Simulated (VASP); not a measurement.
# SiSeS in VASP: notebook

SiSeS is run at these levels: PBE; tasks: single point, relaxation of cell and atoms.

All numbers are computed with VASP 6.6.1; they aren't measurements. Logs are shortened: lines on timing, memory, paths and dates and some standing lists are left out, and cuts for length are marked.

### Step 1. The cell of the first run

The cell holds a slab with vacuum, 3 atoms: a = 3.342 Å, b = 3.342 Å, c = 29.572 Å, α = 90.00°, β = 90.00°, γ = 120.00°.

### Step 2. Single point, PBE

INCAR

```
PREC = Accurate ; ENCUT = 520
EDIFF = 1E-6 ; ISMEAR = -1
SIGMA = 0.02 ; LREAL = F
LASPH = T ; NELM = 80
ALGO = Normal ; ISIF = 2
LWAVE = F ; LCHARG = F
LDIPOL = T ; IDIPOL = 3
DIPOL = 0.5 0.5 0.304 ; GGA = PE
NBANDS = 15
```

KPOINTS

```
regular mesh
0
Gamma
  12 12 1
```

POSCAR

```
SiSeS
1.0
    3.3417090241      0.0000000000      0.0000000000
   -1.6708545120      2.8940049069      0.0000000000
    0.0000000000      0.0000000000     29.5719780424
Si S Se
1 1 1
Direct
    0.3333333333      0.6666666667      0.3065302521
    0.6666666667      0.3333333333      0.3548648369
    0.6666666667      0.3333333333      0.2516314242
```

Potentials or basis: VASP PAW PBE potentials, release 64 (Si, S, Se).

Run with:

```sh
> cat potpaw_PBE.64/Si/POTCAR potpaw_PBE.64/S/POTCAR potpaw_PBE.64/Se/POTCAR > POTCAR
> mpirun -np 1 vasp_std > vasp.out
```

OUTCAR:

```text
PREC = Accurate
   ENCUT = 520
   EDIFF = 1E-6
   ISMEAR = -1
   LREAL = F
   LASPH = T
   NELM = 80
   ISIF = 2
   GGA = PE

 ion  position               nearest neighbor table
   1  0.333  0.667  0.307-   2 2.40   2 2.40   2 2.40   3 2.52   3 2.52   3 2.52
   2  0.667  0.333  0.355-   1 2.40   1 2.40   1 2.40
   3  0.667  0.333  0.252-   1 2.52   1 2.52   1 2.52

  LATTYP: Found a hexagonal cell.
 ALAT       =     3.3417090241
 C/A-ratio  =     8.8493575680

  Lattice vectors:

 A1 = (   3.3417090241,   0.0000000000,   0.0000000000)
 A2 = (  -1.6708545120,   2.8940049069,   0.0000000000)
 A3 = (   0.0000000000,   0.0000000000,  29.5719780424)

Analysis of symmetry for initial positions (statically):
=====================================================================
 Subroutine PRICEL returns:
 Original cell was already a primitive cell.

 Routine SETGRP: Setting up the symmetry group for a
 hexagonal supercell.

 Subroutine GETGRP returns: Found  6 space group operations
 (whereof  6 operations were pure point group operations)
 out of a pool of 24 trial point group operations.

The static configuration has the point symmetry C_3v.

Analysis of symmetry for dynamics (positions and initial velocities):
=====================================================================
 Subroutine PRICEL returns:
 Original cell was already a primitive cell.

 Routine SETGRP: Setting up the symmetry group for a
 hexagonal supercell.

 Subroutine GETGRP returns: Found  6 space group operations
 (whereof  6 operations were pure point group operations)
 out of a pool of 24 trial point group operations.

The dynamic configuration has the point symmetry C_3v.

 Subroutine INISYM returns: Found  6 space group operations
 (whereof  6 operations are pure point group operations),
 and found     1 'primitive' translations

----------------------------------------------------------------------------------------

                                     Primitive cell

  volume of cell :     285.9883

  direct lattice vectors                    reciprocal lattice vectors
     3.341709024  0.000000000  0.000000000     0.299248077  0.172770958  0.000000000
    -1.670854512  2.894004907  0.000000000     0.000000000  0.345541916  0.000000000
     0.000000000  0.000000000 29.571978042     0.000000000  0.000000000  0.033815797

  length of vectors
     3.341709024  3.341709024 29.571978042     0.345541916  0.345541916  0.033815797

  position of ions in fractional coordinates (direct lattice)
     0.333333333  0.666666667  0.306530252
     0.666666667  0.333333333  0.354864837
     0.666666667  0.333333333  0.251631424

  ion indices of the primitive-cell ions
   primitive index   ion index
                 1           1
                 2           2
                 3           3

----------------------------------------------------------------------------------------

 KPOINTS: regular mesh

Automatic generation of k-mesh.
 Grid dimensions read from file:
 generate k-points for:   12   12    1

 Generating k-lattice:

  Cartesian coordinates                     Fractional coordinates (reciprocal lattice)
     0.024937340  0.014397580  0.000000000     0.083333333 -0.000000000  0.000000000
     0.000000000  0.028795160  0.000000000     0.000000000  0.083333333  0.000000000
     0.000000000  0.000000000  0.033815797     0.000000000  0.000000000  1.000000000

  Length of vectors
     0.028795160  0.028795160  0.033815797

  Shift w.r.t. Gamma in fractional coordinates (k-lattice)
     0.000000000  0.000000000  0.000000000

 Subroutine IBZKPT returns following result:
 ===========================================

 Found     19 irreducible k-points:

 Following reciprocal coordinates:
            Coordinates               Weight
  0.000000  0.000000  0.000000      1.000000
  0.083333  0.000000  0.000000      6.000000
  0.166667  0.000000  0.000000      6.000000
  0.250000  0.000000  0.000000      6.000000
  0.333333  0.000000  0.000000      6.000000
  0.416667  0.000000  0.000000      6.000000
[... 11 lines left out ...]
  0.333333  0.250000  0.000000     12.000000
  0.333333  0.333333  0.000000      2.000000
   k-points           NKPTS =     19   k-points in BZ     NKDIM =     19   number of bands    NBANDS=     15
   number of dos      NEDOS =    301   number of ions     NIONS =      3
   total plane-waves  NPLWV = 175616
   dimension x,y,z NGX =    28 NGY =   28 NGZ =  224
   dimension x,y,z NGXF=    56 NGYF=   56 NGZF=  448
   ions per type =               1   1   1
   NGX,Y,Z   is equivalent  to a cutoff of  13.93, 13.93, 12.59 a.u.
   NGXF,Y,Z  is equivalent  to a cutoff of  27.86, 27.86, 25.19 a.u.
 SYSTEM =  unknown system
   PREC   = accura    normal or accurate (medium, high low for compatibility)
   ISTART =      0    job   : 0-new  1-cont  2-samecut
   ICHARG =      2    charge: 1-file 2-atom 10-const
   ISPIN  =      1    spin polarized calculation?
   LNONCOLLINEAR =      F non collinear calculations
   LSORBIT =      F    spin-orbit coupling
   LASPH  =      T    aspherical Exc in radial PAW
   ENCUT  =  520.0 eV  38.22 Ry    6.18 a.u.   6.21  6.21 54.98*2*pi/ulx,y,z
   NELM   =     80;   NELMIN=  2; NELMDL= -5     # of ELM steps
   EDIFF  = 0.1E-05   stopping-criterion for ELM
   LREAL  =      F    real-space projection
   EDIFFG = 0.1E-04   stopping-criterion for IOM
   NSW    =      0    number of steps for IOM
   IBRION =     -1    ionic relax: 0-MD 1-quasi-New 2-CG
   NFREE  =      0    steps in history (QN), initial steepest desc. (CG)
   ISIF   =      2    stress and relaxation
   ISYM   =      2    0-nonsym 1-usesym 2-fastsym
   POTIM  = 0.5000    time-step for ionic-motion
   TEBEG  =    0.0;   TEEND  =   0.0 temperature during run
   PSTRESS=    0.0 pullay stress
   NELECT =      16.0000    total number of electrons
   NUPDOWN=      -1.0000    fix difference up-down
   EMIN   =  10.00;   EMAX   =-10.00  energy-range for DOS
   EFERMI =   0.00;   METHOD = LEGACY
   ISMEAR =    -1;   SIGMA  =   0.02  broadening in eV -4-tet -1-fermi 0-gaus
   EFERMI_NEDOS =   21; number of points for ismear=-14 and -15
   IALGO  =     38    algorithm
   IMIX   =      4    mixing-type and parameters
     AMIX     =   0.40;   BMIX     =  1.00
     AMIX_MAG =   1.60;   BMIX_MAG =  1.00
  volume/ion in A,a.u.               =      95.33       643.31
  Fermi-wavevector in a.u.,A,eV,Ry     =   0.626131  1.183217  5.334033  0.392040
  Thomas-Fermi vector in A             =   1.687278
   LORBIT       =      0    0 simple, 1 ext, 2 COOP (PROOUT), +10 PAW based schemes
   GGA     = PE    functional components
   LHFCALC =     F    Hartree Fock is set to
   AEXX    =    0.0000 exact exchange contribution
   IVDW    =     0    specifies the selected vdW correction
   LEPSILON=     F    determine dielectric tensor
   LRPA    =     F    only Hartree local field effects (RPA)
 non-spin polarized calculation
  energy-cutoff  :      520.00
  volume of cell :      285.99
 maximum number of plane-waves:      7731
 NGX is ok and might be reduce to    28
   NGX = 13   NGY = 13   NGZ =109

 number of electron      16.0000000 magnetization

 dipolmoment           0.000000      0.000000      0.015445 electrons x Angstroem

 Free energy of the ion-electron system (eV)
  ---------------------------------------------------
  ext. energy  EPLUGINS =         0.00000000
  ---------------------------------------------------
  free energy    TOTEN  =       -12.99661174 eV

  energy without entropy =      -12.99564460  energy(sigma->0) =      -12.99612817

 E-fermi :  -2.9852     XC(G=0):  -2.4195

 val. band max:       -3.0158184885   @ k =   0.4167   0.0000   0.0000
 cond. band min:      -2.8869179559   @ k =   0.4167   0.0833   0.0000
 fundamental gap:      0.1289005326
 Fermi energy:        -2.9851846008

 k-point     1 :       0.0000    0.0000    0.0000
  band No.  band energies     occupation
      1     -18.7414      2.00000
      2     -16.8109      2.00000
      3     -10.2372      2.00000
      4      -5.6679      2.00000
      5      -4.5983      2.00000
      6      -4.5983      2.00000
      7      -2.6271      0.00000
      8      -2.6271      0.00000
      9      -1.6889      0.00000
     10       0.5580      0.00000
     11       0.5580      0.00000
     12       1.1454      0.00000
     13       1.7312      0.00000
     14       2.1427      0.00000
     15       2.3543      0.00000

 k-point     2 :       0.0833    0.0000    0.0000
  band No.  band energies     occupation
      1     -18.6465      2.00000
      2     -16.7306      2.00000
      3     -10.1811      2.00000
      4      -5.6179      2.00000
      5      -5.3641      2.00000
      6      -4.7697      2.00000
      7      -3.3267      2.00000
      8      -2.7742      0.00005
      9      -1.1836      0.00000
     10       0.3572      0.00000
     11       0.8221      0.00000
     12       1.4214      0.00000
     13       1.9562      0.00000
     14       2.2951      0.00000
     15       2.5252      0.00000
[... 275 lines left out ...]
      3     -11.6374      2.00000
      4      -8.9067      2.00000
      5      -8.2821      2.00000
      6      -7.4665      2.00000
      7      -6.3797      2.00000
      8      -3.7484      2.00000
      9      -2.2690      0.00000
     10      -0.6499      0.00000
     11       2.3431      0.00000
     12       2.8299      0.00000
     13       4.6055      0.00000
     14       5.0621      0.00000
     15       5.9248      0.00000

 k-point    19 :       0.3333    0.3333    0.0000
  band No.  band energies     occupation
      1     -16.2538      2.00000
      2     -14.9372      2.00000
      3     -11.6434      2.00000
      4      -9.2741      2.00000
      5      -8.1950      2.00000
      6      -7.3922      2.00000
      7      -6.7930      2.00000
      8      -3.6715      2.00000
      9      -2.1686      0.00000
     10      -0.9920      0.00000
     11       2.5542      0.00000
     12       3.6950      0.00000
     13       4.8353      0.00000
     14       5.2072      0.00000
     15       5.4758      0.00000

------------------------ aborting loop because EDIFF is reached ----------------------------------------

 vacuum level on the upper side and lower side of the slab       (xc-potential included)         0.134        -0.149

  FORCE on cell =-STRESS in cart. coord.  units (eV):
  Direction    XX          YY          ZZ          XY          YZ          ZX
  --------------------------------------------------------------------------------------
  -------------------------------------------------------------------------------------
  Total       -0.0015051     -0.0015051     -0.0096010     -0.0000000      0.0000000      0.0000000
  in kB       -0.0084319     -0.0084319     -0.0537874     -0.0000000      0.0000000      0.0000000
  external PRESSURE =      -0.0235504 kB  Pullay stress =       0.0000000 kB

 VOLUME and BASIS-vectors are now :
 -----------------------------------------------------------------------------
  energy-cutoff  :      520.00
  volume of cell :      285.99
      direct lattice vectors                 reciprocal lattice vectors
     3.341709024  0.000000000  0.000000000     0.299248077  0.172770958  0.000000000
    -1.670854512  2.894004907  0.000000000     0.000000000  0.345541916  0.000000000
     0.000000000  0.000000000 29.571978042     0.000000000  0.000000000  0.033815797

 POSITION                                       TOTAL-FORCE (eV/Angst)
 -----------------------------------------------------------------------------------
     -0.00000      1.92934      9.06471        -0.000000      0.000000      0.036797
      1.67085      0.96467     10.49406         0.000000      0.000000     -0.019454
      1.67085      0.96467      7.44124         0.000000     -0.000000     -0.017344
 -----------------------------------------------------------------------------------
    total drift:                                0.000000     -0.000000     -0.000089

  FREE ENERGIE OF THE ION-ELECTRON SYSTEM (eV)
  ---------------------------------------------------
  free  energy   TOTEN  =       -12.9966117425 eV

  energy  without entropy=      -12.9956446043  energy(sigma->0) =      -12.99612817

 vacuum level on the upper side and lower side of the slab         2.402         2.113
```

It took 86 s on 1 thread of Intel Xeon 6975P-C (Granite Rapids), shared host; peak memory 0.47 GiB.

Results:

* Free energy: -12.9966 eV
* Largest force: 0.037 eV/Å
* Band gap on the k mesh: zero (bands 8 and 9 overlap by 0.62 eV)

Forces in eV/Å, atoms in the order of the input:
```
Si   0.000  0.000  0.037
S    0.000  0.000 -0.019
Se   0.000  0.000 -0.017
```

### Step 3. Relaxation of cell and atoms, PBE

This run uses another cell than the first one.

INCAR

```
  PREC = Accurate
  ENCUT = 600
  EDIFF = 1E-6
  ISMEAR = -1
  SIGMA = 0.02
  LREAL = False
  LASPH = True
  NELM = 60
  ALGO = Normal
  ISIF = 3
  LWAVE = False
  LCHARG = False
  LDIPOL = True
  IDIPOL = 3
  DIPOL = 0.5 0.5 0.500
  GGA = PE
  IBRION = 2
  NSW = 80
  EDIFFG = -0.005
```

KPOINTS is that of step 2.

POSCAR

```
SiSeS
1.0
    2.9558113350      0.0000000000      0.0000000000
   -1.4779056675      2.5598077049      0.0000000000
    0.0000000000      0.0000000000     18.0000000000
Si S Se
1 1 1
Direct
    0.3333333333      0.6666666667      0.5000000000
    0.6666666667      0.3333333333      0.5801663617
    0.6666666667      0.3333333333      0.4198336383
```

Potentials or basis: VASP PAW PBE potentials, release 64 (Si, S, Se).

Run with:

```sh
> cat potpaw_PBE.64/Si/POTCAR potpaw_PBE.64/S/POTCAR potpaw_PBE.64/Se/POTCAR > POTCAR
> mpirun -np 1 vasp_std > vasp.out
```

Run time: 5 min. Hardware: 1 thread of Intel Xeon 6975P-C (Granite Rapids), shared host; peak memory 0.31 GiB.

The run converged. Its results:

- Free energy: -12.9949 eV
- Relaxed cell: a = 3.342 Å, b = 3.342 Å, c = 18.380 Å, α = 90.00°, β = 90.00°, γ = 120.00°
- Space group after relaxing (to 0.1 Å): P3m1 (No. 156)
- Energy gained by relaxing: 613.5 meV/atom
- Ionic steps: 19
- Largest force after relaxing: 0.003 eV/Å
- Band gap on the k mesh: zero (bands 8 and 9 overlap by 0.62 eV)

Forces in eV/Å, atoms in the order of the input:
```
Si   0.000  0.000  0.001
S    0.000  0.000  0.002
Se   0.000  0.000 -0.003
```

The path:
```
step  energy change (eV)  largest force (eV/Å)  pressure (GPa)  volume (Å³)
   1              0.0000                5.5355           13.91       136.19
   2             -0.5564                2.6007           -3.85       229.59
   3             -1.6513                1.5122           -0.41       174.89
   4             -1.6590                1.4300           -0.07       172.85
   5             -1.6613                1.3494            0.23       171.11
   6             -1.8043                0.7877            0.18       176.78
   7             -1.8121                0.5350            0.17       175.66
   8             -1.8123                0.5785            0.17       175.83
   9             -1.8261                0.2078           -0.07       177.48
  10             -1.8311                0.3085           -0.20       178.37
  11             -1.8342                0.3557           -0.42       180.16
  12             -1.8353                0.2879           -0.32       179.32
  13             -1.8356                0.2990           -0.36       179.56
  14             -1.8292                0.4859            0.07       178.06
  15             -1.8387                0.1564           -0.21       179.02
  16             -1.8404                0.0091           -0.01       177.75
  17             -1.8404                0.0072            0.00       177.77
  18             -1.8404                0.0071           -0.01       177.79
  19             -1.8404                0.0030           -0.01       177.77
```

Final structure:
```
CELL_PARAMETERS angstrom
3.34191 0.00000 0.00000
-1.67095 2.89418 0.00000
0.00000 0.00000 18.37953
ATOMIC_POSITIONS crystal
Si 0.33333 0.66667 0.50359
S 0.66667 0.33333 0.58125
Se 0.66667 0.33333 0.41516
```

Levels at points of the mesh, in eV from the Fermi level:
```tsv
k point	band 4	band 5	band 6	band 7	band 8	band 9	band 10	band 11	band 12
(0.00, 0.00, 0.00)	-2.68	-1.62	-1.62	0.37	0.37	1.29	3.54	3.54	4.13
(0.50, 0.00, 0.00)	-5.80	-4.89	-3.36	-1.17	-0.99	-0.26	1.41	3.65	4.95
```

Caveat: the volume moved by over 15 % at a fixed basis, so the end points are rough; the relaxation moved the vacuum too, so the length across it says nothing of the material.

The gap in the log of VASP goes by the Fermi energy; the results here count the filled bands.

A second look at the settings:

There is a fault in the input of one of the VASP runs behind these results (SiSeS, PBE, 12×12×1 mesh). ISIF = 3 relaxes the whole cell, including the vector across the vacuum. That length has no physical value to relax to, so the relaxed volume means nothing, and if the vacuum shrinks the periodic images begin to interact. Only the in-plane vectors should relax.

So the calculation was run again with this line in the INCAR, all else as before:

```
LATTICE_CONSTRAINTS = .TRUE. .TRUE. .FALSE.
```

|  | first run | second run |
| --- | --- | --- |
| length of the vector across the vacuum (Å) | 18.380 | 18.000 |
| relaxed length of the first cell vector (Å) | 3.342 | 3.341 |
| relaxed length of the second cell vector (Å) | 3.342 | 3.341 |

The first run's third vector and volume are artefacts of the relaxation. The in-plane vectors agree to 0.002 Å, so those stand.

Both runs used VASP 6.6.1, the later one in a build with local bug fixes that don't change this comparison. The second took 173 s on one core of an Intel Xeon 6975P-C, on a shared host.
